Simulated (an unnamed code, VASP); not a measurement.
# TiTe2: VASP beside the unnamed code, part 2 of 3

Wanted: the spread between two codes on one cell, functional and k mesh. The cell is taken from a series of runs on this material, whose earlier steps may have relaxed, scaled, displaced or heated it; both programs get it as it stands.

VASP 6.6.1 and the unnamed code.

So far: Starting point; the unnamed code: zone-centre phonons, PBE, pair 1.

## (3) VASP: zone-centre phonons, PBE, pair 1

Level of this step: PBE, no spin polarisation; plane waves and PAW (Ti_sv, Te) (VASP).

The same cell, functional, mesh and smearing now go to VASP, with its own data sets.

Lines of VASP's logs that name or quote its potential files are left out.

File INCAR:

```
SYSTEM = TiTe2
PREC = Accurate
ENCUT = 500
EDIFF = 1E-08
NELM = 120
ISMEAR = 1
SIGMA = 0.2
LREAL = .FALSE.
ALGO = Normal
GGA = PE
NBANDS = 18
LASPH = .TRUE.
LORBIT = 11
LWAVE = .FALSE.
LCHARG = .FALSE.
ISIF = 2
LDIPOL = .TRUE.
IDIPOL = 3
DIPOL = 0.5 0.5 0.329
LVHAR = .TRUE.
IBRION = 8
GGA_COMPAT = .FALSE.
NELMDL = -8
KPAR = 2
```

File POSCAR:

```
TiTe2
1.0
    3.7539879042      0.0000000000      0.0000000000
   -1.8769939521      3.2510488906      0.0000000000
    0.0000000000      0.0000000000     30.4240000000
Ti Te
1 2
Direct
    0.0000000000      0.0000000000      0.3286878780
    0.3333333333      0.6666666667      0.3859427272
    0.6666666667      0.3333333333      0.2714330288
```

File KPOINTS:

```
Automatic mesh
0
Gamma
12 12 1
0 0 0
```

PAW data sets: Ti_sv and Te (PBE family, release 64).

The run is started by

```bash
$ mpirun -np 2 vasp_std
```

Numbers of over 12 decimals in the logs are rounded to 6 here.

Log:

```text
[banner, memory and clock lines left out]
running    2 mpi-ranks, on    1 nodes
 distrk:  each k-point on    1 cores,    2 groups
 distr:  one band on    1 cores,    1 groups

 POSCAR found type information on POSCAR TiTe
 POSCAR found :  2 types and       3 ions
 LDA part: xc-table for (Slater+PW92), standard interpolation
 POSCAR, INCAR and KPOINTS ok, starting setup
 FFT: planning ... GRIDC
 FFT: planning ... GRID_SOFT
 FFT: planning ... GRID
 WAVECAR not read
 entering main loop
       N       E                     dE             d eps       ncg     rms          rms(c)
DAV:   1     0.145529721228E+03    0.14553E+03   -0.99882E+03   836   0.944E+02
DAV:   2     0.104035236405E+01   -0.14449E+03   -0.14157E+03   922   0.219E+02
DAV:   3    -0.174365767913E+02   -0.18477E+02   -0.18293E+02  1254   0.699E+01
DAV:   4    -0.184490094804E+02   -0.10124E+01   -0.10079E+01   960   0.164E+01
DAV:   5    -0.185487954800E+02   -0.99786E-01   -0.99726E-01  1068   0.397E+00
DAV:   6    -0.185496267618E+02   -0.83128E-03   -0.83106E-03  1006   0.486E-01
DAV:   7    -0.185496502094E+02   -0.23448E-04   -0.23446E-04  1054   0.710E-02
DAV:   8    -0.185496503831E+02   -0.17370E-06   -0.17358E-06   998   0.714E-03    0.120E+01
DAV:   9    -0.186491679533E+02   -0.99518E-01   -0.39976E+01   788   0.400E+01    0.162E+01
DAV:  10    -0.166897195889E+02    0.19594E+01   -0.44740E+01   862   0.381E+01    0.642E+00
DAV:  11    -0.162851337652E+02    0.40459E+00   -0.14276E+00   766   0.830E+00    0.276E+00
DAV:  12    -0.162045967614E+02    0.80537E-01   -0.10555E+00   934   0.669E+00    0.159E+00
DAV:  13    -0.161962134019E+02    0.83834E-02   -0.31007E-01   842   0.423E+00    0.915E-01
DAV:  14    -0.161875306399E+02    0.86828E-02   -0.79590E-02   788   0.211E+00    0.301E-01
[...]
DAV:  26    -0.161869597599E+02   -0.36078E-05   -0.24164E-07   824   0.287E-03    0.114E-03
DAV:  27    -0.161869617383E+02   -0.19785E-05   -0.31561E-08   684   0.692E-04    0.910E-04
DAV:  28    -0.161869622092E+02   -0.47083E-06   -0.34544E-09   686   0.283E-04    0.667E-04
DAV:  29    -0.161869627459E+02   -0.53671E-06   -0.58085E-09   650   0.348E-04    0.152E-04
DAV:  30    -0.161869628991E+02   -0.15323E-06   -0.14297E-09   630   0.244E-04    0.170E-04
DAV:  31    -0.161869629213E+02   -0.22135E-07    0.54488E-10   490   0.963E-05    0.342E-05
DAV:  32    -0.161869629475E+02   -0.26239E-07    0.50673E-10   534   0.602E-05    0.275E-05
DAV:  33    -0.161869629495E+02   -0.19654E-08    0.70355E-10   438   0.459E-05
   1 F= -.16186963E+02 E0= -.16188304E+02  d E =0.402407E-02
 Linear response reoptimize wavefunctions to high precision
DAV:   1    -0.161869629530E+02   -0.35266E-08    0.72263E-10   514   0.296E-05
DAV:   2    -0.161869629530E+02    0.21828E-10    0.74171E-10   440   0.105E-05
 Linear response DOF=           4
 Linear response progress:
  Degree of freedom:   1/  4
       N       E                     dE             d eps       ncg     rms          rms(c)
RMM:   1    -0.746802492967E+00   -0.74680E+00    0.10880E+01  1569   0.135E+02
RMM:   2    -0.702827470671E+00    0.43975E-01   -0.44533E-01  2656   0.510E+00    0.206E-01
RMM:   3    -0.699700364237E+00    0.31271E-02   -0.23808E-02  3059   0.111E+00    0.105E-01
[... 3 lines left out ...]
RMM:   7    -0.701947125534E+00   -0.52965E-04   -0.61108E-05  3573   0.391E-02    0.237E-03
RMM:   8    -0.701925084029E+00    0.22042E-04   -0.20301E-05  3989   0.183E-02    0.102E-03
RMM:   9    -0.701948681585E+00   -0.23598E-04   -0.82696E-06  3980   0.920E-03    0.412E-04
RMM:  10    -0.701953840432E+00   -0.51588E-05   -0.48520E-06  4086   0.499E-03    0.228E-04
RMM:  11    -0.701964187977E+00   -0.10348E-04   -0.33174E-06  3901   0.321E-03    0.123E-04
RMM:  12    -0.701961661399E+00    0.25266E-05   -0.17276E-06  4024   0.204E-03    0.611E-05
RMM:  13    -0.701961646678E+00    0.14721E-07   -0.14223E-06  4174   0.144E-03    0.955E-05
RMM:  14    -0.701960105643E+00    0.15410E-05   -0.10431E-06  3961   0.107E-03    0.150E-04
RMM:  15    -0.701960160645E+00   -0.55003E-07   -0.90906E-07  4167   0.842E-04    0.179E-04
RMM:  16    -0.701959801730E+00    0.35891E-06   -0.71884E-07  4037   0.677E-04    0.213E-04
RMM:  17    -0.701960692852E+00   -0.89112E-06   -0.66853E-07  3697   0.572E-04    0.222E-04
RMM:  18    -0.701959856000E+00    0.83685E-06   -0.57755E-07  3492   0.499E-04    0.228E-04
RMM:  19    -0.701960084392E+00   -0.22839E-06   -0.45536E-07  3792   0.408E-04    0.227E-04
 first order change of Fermi-energy  -0.84752E-03
 force on displaced ion       1 direction 1 :  -3.592   0.000   0.000
 Linear response progress:
  Degree of freedom:   2/  4
       N       E                     dE             d eps       ncg     rms          rms(c)
RMM:   1    -0.744037732010E+00   -0.74404E+00    0.22470E+01   696   0.140E+02
RMM:   2    -0.744561715489E+00   -0.52398E-03   -0.42348E-01  1185   0.408E+00    0.419E-01
RMM:   3    -0.716106300213E+00    0.28455E-01   -0.77040E-02  1291   0.132E+00    0.288E-01
RMM:   4    -0.710928657709E+00    0.51776E-02   -0.16252E-02  1299   0.540E-01    0.971E-02
RMM:   5    -0.711292072471E+00   -0.36341E-03   -0.17950E-03  1388   0.209E-01    0.493E-02
RMM:   6    -0.711524780367E+00   -0.23271E-03   -0.53384E-04  1538   0.975E-02    0.440E-02
RMM:   7    -0.712201218272E+00   -0.67644E-03   -0.17584E-04  1381   0.619E-02    0.252E-02
RMM:   8    -0.712184234856E+00    0.16983E-04   -0.88409E-05  1518   0.370E-02    0.851E-03
RMM:   9    -0.712188440843E+00   -0.42060E-05   -0.47816E-05  1526   0.213E-02    0.505E-03
RMM:  10    -0.712285994370E+00   -0.97554E-04   -0.38624E-05  1391   0.178E-02    0.175E-03
RMM:  11    -0.712320224172E+00   -0.34230E-04   -0.26841E-05  1504   0.114E-02    0.184E-03
RMM:  12    -0.712369597425E+00   -0.49373E-04   -0.21094E-05  1429   0.981E-03    0.845E-04
RMM:  13    -0.712383471136E+00   -0.13874E-04   -0.17134E-05  1529   0.764E-03    0.510E-04
RMM:  14    -0.712387794546E+00   -0.43234E-05   -0.14067E-05  1474   0.645E-03    0.298E-04
[...]
RMM:  22    -0.712376629701E+00   -0.12686E-06   -0.51624E-06  1640   0.229E-03    0.115E-04
RMM:  23    -0.712376732086E+00   -0.10238E-06   -0.43897E-06  1701   0.208E-03    0.161E-04
RMM:  24    -0.712376841259E+00   -0.10917E-06   -0.40102E-06  1473   0.191E-03    0.185E-04
RMM:  25    -0.712376957823E+00   -0.11656E-06   -0.35216E-06  1569   0.175E-03    0.217E-04
RMM:  26    -0.712377101494E+00   -0.14367E-06   -0.32230E-06  1538   0.161E-03    0.238E-04
RMM:  27    -0.712377199427E+00   -0.97933E-07   -0.27167E-06  1599   0.149E-03    0.262E-04
RMM:  28    -0.712377232119E+00   -0.32692E-07   -0.26215E-06  1495   0.138E-03    0.298E-04
RMM:  29    -0.712377424125E+00   -0.19201E-06   -0.22376E-06  1853   0.131E-03    0.280E-04
 first order change of Fermi-energy   0.79425E-01
 force on displaced ion       1 direction 3 :  -0.000   0.000 -26.336
 Linear response progress:
  Degree of freedom:   3/  4
       N       E                     dE             d eps       ncg     rms          rms(c)
RMM:   1    -0.422809260503E-01   -0.42281E-01    0.14694E-02  6394   0.106E+00
RMM:   2    -0.409961657573E-01    0.12848E-02   -0.39992E-03  5507   0.334E-01    0.724E-02
RMM:   3    -0.411781207044E-01   -0.18195E-03   -0.72872E-04  6125   0.124E-01    0.398E-02
RMM:   4    -0.412530357181E-01   -0.74915E-04   -0.14390E-04  6708   0.504E-02    0.311E-02
RMM:   5    -0.413880302526E-01   -0.13499E-03   -0.40474E-05  5932   0.340E-02    0.441E-03
RMM:   6    -0.413820894498E-01    0.59408E-05   -0.11654E-05  6508   0.140E-02    0.323E-03
RMM:   7    -0.413801465447E-01    0.19429E-05   -0.32488E-06  6325   0.747E-03    0.218E-03
RMM:   8    -0.413784750211E-01    0.16715E-05   -0.69722E-07  6223   0.411E-03    0.419E-04
RMM:   9    -0.413789126947E-01   -0.43767E-06   -0.13861E-06  7048   0.197E-03    0.214E-04
RMM:  10    -0.413789615258E-01   -0.48831E-07    0.74875E-07  7156   0.897E-04    0.109E-04
RMM:  11    -0.413790181474E-01   -0.56622E-07   -0.25662E-07  7010   0.477E-04    0.415E-05
RMM:  12    -0.413789593070E-01    0.58840E-07    0.32711E-07  7152   0.265E-04    0.154E-05
RMM:  13    -0.413789776490E-01   -0.18342E-07   -0.18151E-07  7148   0.143E-04    0.113E-05
RMM:  14    -0.413789858785E-01   -0.82294E-08    0.10226E-07  7049   0.826E-05    0.266E-06
RMM:  15    -0.413789847097E-01    0.11688E-08   -0.48068E-08  7167   0.467E-05    0.202E-06
 first order change of Fermi-energy   0.32375E-03
 force on displaced ion       2 direction 1 :  -2.897  -0.001   0.000
 Linear response progress:
  Degree of freedom:   4/  4
       N       E                     dE             d eps       ncg     rms          rms(c)
RMM:   1    -0.106788903009E+00   -0.10679E+00   -0.65780E-02  1447   0.221E+00
RMM:   2    -0.801295164083E-01    0.26659E-01   -0.24095E-02  1438   0.553E-01    0.269E-01
RMM:   3    -0.754426347305E-01    0.46869E-02   -0.16472E-02  1399   0.463E-01    0.166E-01
RMM:   4    -0.740037708203E-01    0.14389E-02   -0.19871E-03  1324   0.281E-01    0.851E-02
RMM:   5    -0.739501045228E-01    0.53666E-04   -0.51728E-04  1344   0.156E-01    0.607E-02
RMM:   6    -0.740070216403E-01   -0.56917E-04   -0.17654E-04  1435   0.799E-02    0.368E-02
RMM:   7    -0.741295393013E-01   -0.12252E-03   -0.67372E-05  1599   0.420E-02    0.112E-02
RMM:   8    -0.741975713265E-01   -0.68032E-04   -0.16049E-05  1623   0.206E-02    0.436E-03
RMM:   9    -0.742654409758E-01   -0.67870E-04   -0.11803E-05  1567   0.112E-02    0.129E-03
RMM:  10    -0.742796670717E-01   -0.14226E-04   -0.39180E-06  1661   0.547E-03    0.138E-03
RMM:  11    -0.742996510667E-01   -0.19984E-04   -0.31493E-06  1546   0.308E-03    0.779E-04
RMM:  12    -0.743146436744E-01   -0.14993E-04   -0.30390E-06  1482   0.240E-03    0.310E-04
RMM:  13    -0.743211087437E-01   -0.64651E-05   -0.19353E-06  1579   0.135E-03    0.207E-04
RMM:  14    -0.743228742864E-01   -0.17655E-05   -0.14141E-06  1516   0.975E-04    0.929E-05
[...]
RMM:  21    -0.743193818207E-01    0.58841E-07   -0.19748E-07  1662   0.330E-05    0.407E-06
RMM:  22    -0.743194166857E-01   -0.34865E-07   -0.86656E-08  1714   0.217E-05    0.230E-06
RMM:  23    -0.743194452373E-01   -0.28552E-07   -0.56970E-08  1720   0.152E-05    0.127E-06
RMM:  24    -0.743195096515E-01   -0.64414E-07    0.52963E-09  1579   0.127E-05    0.163E-06
RMM:  25    -0.743195406372E-01   -0.30986E-07   -0.34345E-08  1566   0.999E-06    0.848E-07
RMM:  26    -0.743195779865E-01   -0.37349E-07    0.18987E-08  1478   0.920E-06    0.825E-07
RMM:  27    -0.743195964765E-01   -0.18490E-07   -0.29145E-08  1270   0.848E-06    0.263E-07
RMM:  28    -0.743195979036E-01   -0.14272E-08   -0.36077E-08  1136   0.805E-06    0.143E-07
 first order change of Fermi-energy   0.31263E+00
 force on displaced ion       2 direction 3 :   0.000  -0.000  -2.720
 Linear response finished
```

OUTCAR, selected parts (step 3):

```text
ion  position               nearest neighbor table
   1  0.000  0.000  0.329-   3 2.78   2 2.78   3 2.78   2 2.78   3 2.78   2 2.78
   2  0.333  0.667  0.386-   1 2.78   1 2.78   1 2.78
   3  0.667  0.333  0.271-   1 2.78   1 2.78   1 2.78

  LATTYP: Found a hexagonal cell.
 ALAT       =     3.7539879042
 C/A-ratio  =     8.1044480633

 Subroutine GETGRP returns: Found 12 space group operations
 (whereof  6 operations were pure point group operations)

The static configuration has the point symmetry C_3v.
 The point group associated with its full space group is D_3d.

 Found     19 irreducible k-points:

   k-points           NKPTS =     19   k-points in BZ     NKDIM =     19   number of bands    NBANDS=     18

   dimension x,y,z NGX =    28 NGY =   28 NGZ =  224
   dimension x,y,z NGXF=    56 NGYF=   56 NGZF=  448

   ENCUT  =  500.0 eV  36.75 Ry    6.06 a.u.   6.84  6.84 55.47*2*pi/ulx,y,z

   NELECT =      24.0000    total number of electrons

 k-points in reciprocal lattice and weights: Automatic mesh
   0.00000000  0.00000000  0.00000000       0.007
   0.08333333  0.00000000  0.00000000       0.042
   0.16666667  0.00000000  0.00000000       0.042
   0.25000000 -0.00000000  0.00000000       0.042
   0.33333333  0.00000000  0.00000000       0.042
   0.41666667 -0.00000000  0.00000000       0.042
   0.50000000 -0.00000000  0.00000000       0.021
   0.08333333  0.08333333  0.00000000       0.042
   0.16666667  0.08333333  0.00000000       0.083
[...]
0.33333333  0.25000000  0.00000000       0.083
   0.33333333  0.33333333  0.00000000       0.014

 dipolmoment           0.000000      0.000000     -0.000000 electrons x Angstroem

 average (electrostatic) potential at core
       1 -83.9388       2 -96.3702       3 -96.3702

  Total       -0.0074727     -0.0074727      0.0189196      0.0000000      0.0000000      0.0000000
  in kB       -0.0322446     -0.0322446      0.0816376      0.0000000      0.0000000      0.0000000
  external PRESSURE =       0.0057161 kB  Pullay stress =       0.0000000 kB

  energy-cutoff  :      500.00
  volume of cell :      371.31
      direct lattice vectors                 reciprocal lattice vectors
     3.753987904  0.000000000  0.000000000     0.266383384  0.153796518  0.000000000
    -1.876993952  3.251048891  0.000000000     0.000000000  0.307593036  0.000000000
     0.000000000  0.000000000 30.424000000     0.000000000  0.000000000  0.032868788

 POSITION                                       TOTAL-FORCE (eV/Angst)
 -----------------------------------------------------------------------------------
      0.00000      0.00000     10.00000         0.000000     -0.000000     -0.000000
     -0.00000      2.16737     11.74192        -0.000000     -0.000000      0.009182
      1.87699      1.08368      8.25808         0.000000      0.000000     -0.009182
 -----------------------------------------------------------------------------------
    total drift:                                0.000000      0.000000     -0.000064

 Eigenvectors and eigenvalues of the dynamical matrix
 ----------------------------------------------------

   1 f  =   11.745886 THz    73.801575 2PiTHz  391.800568 cm-1    48.577057 meV
             X         Y         Z           dx          dy          dz
      0.000000  0.000000 10.000000     0.000000   -0.000000    0.987926
     -0.000000  2.167366 11.741922     0.000000   -0.000000   -0.109548
      1.876994  1.083683  8.258078    -0.000000    0.000000   -0.109548

   2 f  =    4.665488 THz    29.314124 2PiTHz  155.623920 cm-1    19.294898 meV
             X         Y         Z           dx          dy          dz
      0.000000  0.000000 10.000000     0.000002   -0.917805   -0.000000
     -0.000000  2.167366 11.741922    -0.000001    0.280744   -0.000000
      1.876994  1.083683  8.258078    -0.000001    0.280744    0.000000

   3 f  =    4.665488 THz    29.314124 2PiTHz  155.623920 cm-1    19.294898 meV
             X         Y         Z           dx          dy          dz
      0.000000  0.000000 10.000000    -0.917805   -0.000002    0.000000
     -0.000000  2.167366 11.741922     0.280744    0.000001    0.000000
      1.876994  1.083683  8.258078     0.280744    0.000001   -0.000000

   4 f  =    4.015413 THz    25.229582 2PiTHz  133.939752 cm-1    16.606405 meV
             X         Y         Z           dx          dy          dz
      0.000000  0.000000 10.000000    -0.000000    0.000000   -0.000000
     -0.000000  2.167366 11.741922     0.000000   -0.000000   -0.707107
      1.876994  1.083683  8.258078    -0.000000    0.000000    0.707107

   5 f  =    2.768987 THz    17.398056 2PiTHz   92.363451 cm-1    11.451603 meV
             X         Y         Z           dx          dy          dz
      0.000000  0.000000 10.000000     0.000000    0.000000   -0.000000
     -0.000000  2.167366 11.741922    -0.000001   -0.707107    0.000000
      1.876994  1.083683  8.258078     0.000001    0.707107   -0.000000

   6 f  =    2.768987 THz    17.398056 2PiTHz   92.363451 cm-1    11.451603 meV
             X         Y         Z           dx          dy          dz
      0.000000  0.000000 10.000000     0.000000   -0.000000   -0.000000
     -0.000000  2.167366 11.741922     0.707107   -0.000001    0.000000
      1.876994  1.083683  8.258078    -0.707107    0.000001   -0.000000

   7 f/i=    0.002202 THz     0.013836 2PiTHz    0.073454 cm-1     0.009107 meV
             X         Y         Z           dx          dy          dz
      0.000000  0.000000 10.000000     0.030864    0.395830   -0.000000
     -0.000000  2.167366 11.741922     0.050451    0.647022    0.000000
      1.876994  1.083683  8.258078     0.050451    0.647022   -0.000000

   8 f/i=    0.002202 THz     0.013836 2PiTHz    0.073454 cm-1     0.009107 meV
             X         Y         Z           dx          dy          dz
      0.000000  0.000000 10.000000    -0.395830    0.030864   -0.000000
     -0.000000  2.167366 11.741922    -0.647022    0.050451    0.000000
      1.876994  1.083683  8.258078    -0.647022    0.050451   -0.000000

   9 f/i=    3.039309 THz    19.096540 2PiTHz  101.380425 cm-1    12.569565 meV
             X         Y         Z           dx          dy          dz
      0.000000  0.000000 10.000000    -0.000000    0.000000    0.154924
     -0.000000  2.167366 11.741922    -0.000000    0.000000    0.698569
      1.876994  1.083683  8.258078    -0.000000    0.000000    0.698569

 ELASTIC MODULI CONTR FROM IONIC RELAXATION (kBar)
 Direction    XX          YY          ZZ          XY          YZ          ZX
 --------------------------------------------------------------------------------
 XX         -64.4583    -45.5423   -112.1884     -0.0000     32.3956      0.0000
 YY         -45.5423    -64.4583   -112.1884     -0.0000    -32.3956      0.0000
 ZZ        -112.1884   -112.1884   -228.8394     -0.0000      0.0000      0.0000
 XY          -0.0000     -0.0000     -0.0000     -9.4580      0.0000     27.2972
 YZ          32.3956    -32.3956      0.0000      0.0000   -110.9616     -0.0000
 ZX           0.0000      0.0000      0.0000     27.2972     -0.0000    -78.7839
 --------------------------------------------------------------------------------

 vacuum level on the upper side and lower side of the slab         2.510         2.510
```

This run has no spin polarisation, so a moment on Ti, if there is one, isn't seen. Energies printed during the response cycles are not total energies of the cell.

## (4) Side by side

Known differences besides the potentials themselves: the unnamed code cuts the interaction across the vacuum, VASP repeats the sheet with a dipole correction (LDIPOL); the data sets hold 44 valence electrons in the unnamed code (on its PAW soft_1 files) and 24 in VASP; the cutoff is 420 eV in the unnamed code and 500 eV in VASP. Total energies have different zeros and are not compared.

The two programs side by side:

| quantity | unnamed code | VASP | difference |
| --- | --- | --- | --- |
| frequency 9 of the sorted lists (cm⁻¹) | 261.8 | 391.8 | -130.0 |

That frequency is where the two lists differ most. Here are all the zone-centre modes by rising frequency (cm⁻¹; imaginary ones negative). Three are rigid translations and should lie at zero:

```
program                                                       modes
 unnamed      0.0, 0.0, 0.0, 92.2, 92.2, 134.0, 155.1, 155.1, 261.8
   VASP  -101.4, -0.1, -0.1, 92.4, 92.4, 133.9, 155.6, 155.6, 391.8
```

Not compared: the zone-centre modes one by one (VASP has an acoustic mode far from zero). Where the cell holds vacuum, a pressure given here is an average over it and none of the material.

## A fault in the set-up: the dipole correction in a response run

The input of VASP's phonon run in step 3 combines linear response (IBRION = 8) with the dipole correction (LDIPOL). VASP doesn't warn of that, but in this version the combination can spoil the modes that move atoms along the normal. The modes show it: a free slab can be moved in any direction at no cost, so three of them must be zero, yet only two lie within 10 cm⁻¹ of zero.

The rerun leaves the dipole correction out. Changes to INCAR:

```diff
-LDIPOL = .TRUE.
-IDIPOL = 3
-DIPOL = 0.5 0.5 0.329
-LVHAR = .TRUE.
-KPAR = 2
+KPAR = 8
```

KPAR shares the k points among the ranks. The runs of the test:

| run | LDIPOL |
| --- | --- |
| first run | on |
| rerun | off |
| finite displacements | on |

The modes in cm⁻¹, with imaginary ones negative and each column sorted, so that a row need not be the same vibration throughout:

| no. | first run | rerun | finite displacements | unnamed code, unchanged |
| --- | --- | --- | --- | --- |
| 1 | -101.4 | -0.1 | -0.1 | 0.0 |
| 2 | -0.1 | -0.1 | -0.1 | 0.0 |
| 3 | -0.1 | -0.1 | 0.0 | 0.0 |
| 4 | 92.4 | 92.4 | 92.3 | 92.2 |
| 5 | 92.4 | 92.4 | 92.3 | 92.2 |
| 6 | 133.9 | 133.9 | 134.0 | 134.0 |
| 7 | 155.6 | 155.3 | 155.2 | 155.1 |
| 8 | 155.6 | 155.3 | 155.2 | 155.1 |
| 9 | 391.8 | 261.8 | 261.8 | 261.8 |

Finite displacements (IBRION = 6) are an independent check, and do work with the dipole correction. Row by row, the rerun and that check differ by at most 0.1 cm⁻¹. The first run was on 2 MPI ranks of Intel Xeon Platinum 8488C (Sapphire Rapids), shared host. The new runs used another build of VASP 6.6.1, on 8 MPI ranks of AMD EPYC (Zen 3) in a virtual machine, shared host.

Row by row, the first run and the rerun differ most at no. 1 (-101.4 against -0.1 cm⁻¹) and no. 9 (391.8 against 261.8 cm⁻¹). Row by row, the rerun and the unnamed code differ by at most 0.3 cm⁻¹. These values supersede the first ones. Other numbers and conclusions above still rest on the first settings, and may be off too.

[end of part 2 of 3]

[Lines on the potential files, build, host, timing and source positions are cut from VASP's logs without a mark.]

[Logs are printed without paths, hosts, clocks, repeated set-up lines and the standing remarks that a program may print on its own settings, such as how far it seeks lower states.]

[Hosts, paths, dates, database ids (printed as entryN), source tags and the programs' standing remarks are cut or masked in the printed files.]

[VASP runs that did not converge can be left out without a line of their own.]
